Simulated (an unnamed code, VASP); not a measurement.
# Cross-check of C between VASP and the unnamed code, part 2 of 2

Aim: how closely do two programs agree when they are given the same cell, functional and k mesh? The cell is taken from a series of runs on this material, whose earlier steps may have relaxed, scaled, displaced or heated it; both programs get it as it stands.

VASP 6.6.1 and the unnamed code.

So far: Starting point; the unnamed code: zone-centre phonons, PBEsol; VASP: zone-centre phonons, PBEsol.

**3. VASP: zone-centre phonons, PBEsol (continued)**

Level of this step: PBEsol; plane waves and PAW (C) (VASP).

Numbers of over 12 decimals in the logs are rounded to 6 here.

OUTCAR, selected parts (step 3):

```text
ion  position               nearest neighbor table
   1  0.333  0.667  0.420-   2 1.49   2 1.49   2 1.49
   2  0.667  0.333  0.420-   1 1.49   1 1.49   1 1.49

  LATTYP: Found a hexagonal cell.
 ALAT       =     2.5815814110
 C/A-ratio  =     9.2191553203

 Subroutine GETGRP returns: Found 24 space group operations
 (whereof 12 operations were pure point group operations)

The static configuration has the point symmetry C_6v.
 The point group associated with its full space group is D_6h.

 Found     61 irreducible k-points:

   k-points           NKPTS =     61   k-points in BZ     NKDIM =     61   number of bands    NBANDS=     10

   dimension x,y,z NGX =    24 NGY =   24 NGZ =  192
   dimension x,y,z NGXF=    48 NGYF=   48 NGZF=  384

   ENCUT  =  600.0 eV  44.10 Ry    6.64 a.u.   5.16  5.16 47.53*2*pi/ulx,y,z

   NELECT =       8.0000    total number of electrons

 k-points in reciprocal lattice and weights: Automatic mesh
   0.00000000  0.00000000  0.00000000       0.002
   0.04166667 -0.00000000  0.00000000       0.010
   0.08333333  0.00000000  0.00000000       0.010
   0.12500000  0.00000000  0.00000000       0.010
   0.16666667  0.00000000  0.00000000       0.010
   0.20833333  0.00000000  0.00000000       0.010
   0.25000000  0.00000000  0.00000000       0.010
   0.29166667 -0.00000000  0.00000000       0.010
   0.33333333  0.00000000  0.00000000       0.010
[...]
0.33333333  0.29166667  0.00000000       0.021
   0.33333333  0.33333333  0.00000000       0.003

 dipolmoment           0.000000      0.000000      0.000000 electrons x Angstroem

 average (electrostatic) potential at core
       1 -59.2195       2 -59.2195

  Total       -5.9612223     -5.9612223     -0.0315097      0.0000000      0.0000000     -0.0000000
  in kB      -69.5291080    -69.5291080     -0.3675151      0.0000000      0.0000000     -0.0000000
  external PRESSURE =     -46.4752437 kB  Pullay stress =       0.0000000 kB

  energy-cutoff  :      600.00
  volume of cell :      137.37
      direct lattice vectors                 reciprocal lattice vectors
     2.581581411  0.000000000  0.000000000     0.387359467  0.223642093  0.000000000
    -1.290790706  2.235715084  0.000000000     0.000000000  0.447284185  0.000000000
     0.000000000  0.000000000 23.800000000     0.000000000  0.000000000  0.042016807

 POSITION                                       TOTAL-FORCE (eV/Angst)
 -----------------------------------------------------------------------------------
     -0.00000      1.49048     10.00000         0.000000     -0.000000      0.000000
      1.29079      0.74524     10.00000        -0.000000      0.000000     -0.000000
 -----------------------------------------------------------------------------------
    total drift:                                0.000000      0.000000      0.000002

 Eigenvectors and eigenvalues of the dynamical matrix
 ----------------------------------------------------

   1 f  =   38.546192 THz   242.192870 2PiTHz 1285.762581 cm-1   159.414171 meV
             X         Y         Z           dx          dy          dz
     -0.000000  1.490477 10.000000     0.000000    0.707107   -0.000000
      1.290791  0.745238 10.000000     0.000000   -0.707107    0.000000

   2 f  =   38.546192 THz   242.192870 2PiTHz 1285.762581 cm-1   159.414171 meV
             X         Y         Z           dx          dy          dz
     -0.000000  1.490477 10.000000     0.707107    0.000000    0.000000
      1.290791  0.745238 10.000000    -0.707107    0.000000    0.000000

   3 f  =   26.019262 THz   163.483847 2PiTHz  867.909172 cm-1   107.606974 meV
             X         Y         Z           dx          dy          dz
     -0.000000  1.490477 10.000000     0.000000    0.000000    0.707107
      1.290791  0.745238 10.000000     0.000000    0.000000   -0.707107

   4 f  =    0.000000 THz     0.000002 2PiTHz    0.000011 cm-1     0.000001 meV
             X         Y         Z           dx          dy          dz
     -0.000000  1.490477 10.000000     0.000000    0.000000    0.707107
      1.290791  0.745238 10.000000     0.000000    0.000000    0.707107

   5 f  =    0.000000 THz     0.000000 2PiTHz    0.000000 cm-1     0.000000 meV
             X         Y         Z           dx          dy          dz
     -0.000000  1.490477 10.000000     0.000000    0.707107   -0.000000
      1.290791  0.745238 10.000000     0.000000    0.707107    0.000000

   6 f/i=    0.000000 THz     0.000001 2PiTHz    0.000008 cm-1     0.000001 meV
             X         Y         Z           dx          dy          dz
     -0.000000  1.490477 10.000000    -0.707107    0.000000    0.000000
      1.290791  0.745238 10.000000    -0.707107    0.000000    0.000000

 ELASTIC MODULI CONTR FROM IONIC RELAXATION (kBar)
 Direction    XX          YY          ZZ          XY          YZ          ZX
 --------------------------------------------------------------------------------
 XX          -0.0008      0.0008      0.0000      0.0000     -0.0000      0.0000
 YY           0.0008     -0.0008     -0.0000     -0.0000      0.0000     -0.0000
 ZZ           0.0000     -0.0000     -0.0000     -0.0000      0.0000      0.0000
 XY           0.0000     -0.0000     -0.0000     -0.0008     -0.0000      0.0000
 YZ          -0.0000      0.0000      0.0000     -0.0000     -0.0000      0.0000
 ZX           0.0000     -0.0000      0.0000      0.0000      0.0000     -0.0000
 --------------------------------------------------------------------------------

 vacuum level on the upper side and lower side of the slab         1.206         1.206
```

Energies printed during the response cycles are not total energies of the cell. The PAW data sets were made with PBE, which is usual practice but a small mismatch for other functionals.

**4. Comparison**

Known differences besides the potentials themselves: the unnamed code cuts the interaction across the vacuum, VASP repeats the sheet with a dipole correction (LDIPOL); the cutoff is 420 eV in the unnamed code and 600 eV in VASP; the unnamed code makes its cores anew for this functional, VASP keeps those of its PBE data sets. Total energies have different zeros and are not compared.

The two programs side by side:

| quantity | unnamed code | VASP | difference |
| --- | --- | --- | --- |
| optical mode 1 (cm⁻¹) | 869.8 | 867.9 | +0.22 % |
| optical mode 2 to 3 (cm⁻¹) | 1278.4 | 1285.8 | -0.57 % |

Modes are paired by rising frequency, not by their patterns, so a pair may set unlike modes beside each other; they are those without the splitting of longitudinal modes. Where the cell holds vacuum, a pressure given here is an average over it and none of the material.

**5. Results**

- r.m.s. difference of the optical zone-centre modes, each program's sorted by frequency (zone-centre phonons, PBEsol): 6.1 cm⁻¹
- difference in optical mode 2 to 3 (zone-centre phonons, PBEsol): -0.6 %

What this shows: The r.m.s. difference of the optical zone-centre modes, each program's sorted by frequency is 6.1 cm⁻¹ (zone-centre phonons, PBEsol). Among the rows given in per cent, the largest difference of the zone-centre phonons, PBEsol pair is in optical mode 2 to 3, -0.6 %. Such differences can come from data sets, numerical settings and the points named under the comparisons, not from the functional's error against experiment.

Run times and hardware (DFPT phonons, PBEsol, C, 2 atoms, k-mesh 24×24×1), on shared hosts:

| program | cutoff | hardware | wall time |
| --- | --- | --- | --- |
| VASP | 600 eV | 2 MPI ranks of Intel Xeon Platinum 8375C at 2.90GHz (Ice Lake) | not given |
| unnamed code | 420 eV | 4 threads of Arm Neoverse V1 | 15 s |

**Rerun: the dipole correction in a response run**

The input of VASP's phonon run of C at PBEsol combines linear response (IBRION = 8) with the dipole correction (LDIPOL). VASP doesn't warn of that, but in this version the combination can spoil the modes that move atoms along the normal.

The rerun leaves the dipole correction out. Changes to INCAR:

```diff
-LDIPOL = .TRUE.
-IDIPOL = 3
-DIPOL = 0.5 0.5 0.42
-LVHAR = .TRUE.
-KPAR = 2
+KPAR = 4
```

KPAR shares the k points among the ranks. The runs of the test:

| run | LDIPOL |
| --- | --- |
| first run | on |
| rerun | off |
| finite displacements | on |

The modes in cm⁻¹, with imaginary ones negative and each column sorted, so that a row need not be the same vibration throughout:

| no. | first run | rerun | finite displacements | unnamed code, unchanged |
| --- | --- | --- | --- | --- |
| 1 | 0.0 | 0.0 | 0.0 | 0.0 |
| 2 | 0.0 | 0.0 | 0.0 | 0.0 |
| 3 | 0.0 | 0.0 | 0.0 | 0.0 |
| 4 | 867.9 | 867.9 | 867.9 | 869.8 |
| 5 | 1285.8 | 1285.8 | 1288.8 | 1278.4 |
| 6 | 1285.8 | 1285.8 | 1288.8 | 1278.4 |

Finite displacements (IBRION = 6) are an independent check, and do work with the dipole correction. Row by row, the rerun and that check differ by at most 3.1 cm⁻¹. Differences are taken before rounding. The first run was on 2 MPI ranks of Intel Xeon Platinum 8375C at 2.90GHz (Ice Lake), shared host. The new runs used another build of VASP 6.6.1, on 4 MPI ranks of AMD EPYC (Zen 4) in a virtual machine, shared host.

Row by row, the first run and the rerun differ by at most 0.1 cm⁻¹. Row by row, the rerun and the unnamed code differ by at most 7.4 cm⁻¹. The other numbers above are still those of the first settings.

[Lines on the potential files, build, host, timing and source positions are cut from VASP's logs without a mark.]

[Logs are printed without paths, hosts, clocks, repeated set-up lines and the standing remarks that a program may print on its own settings, such as how far it seeks lower states.]

[Hosts, paths, dates, database ids (printed as entryN), source tags and the programs' standing remarks are cut or masked in the printed files.]

[VASP runs that did not converge can be left out without a line of their own.]
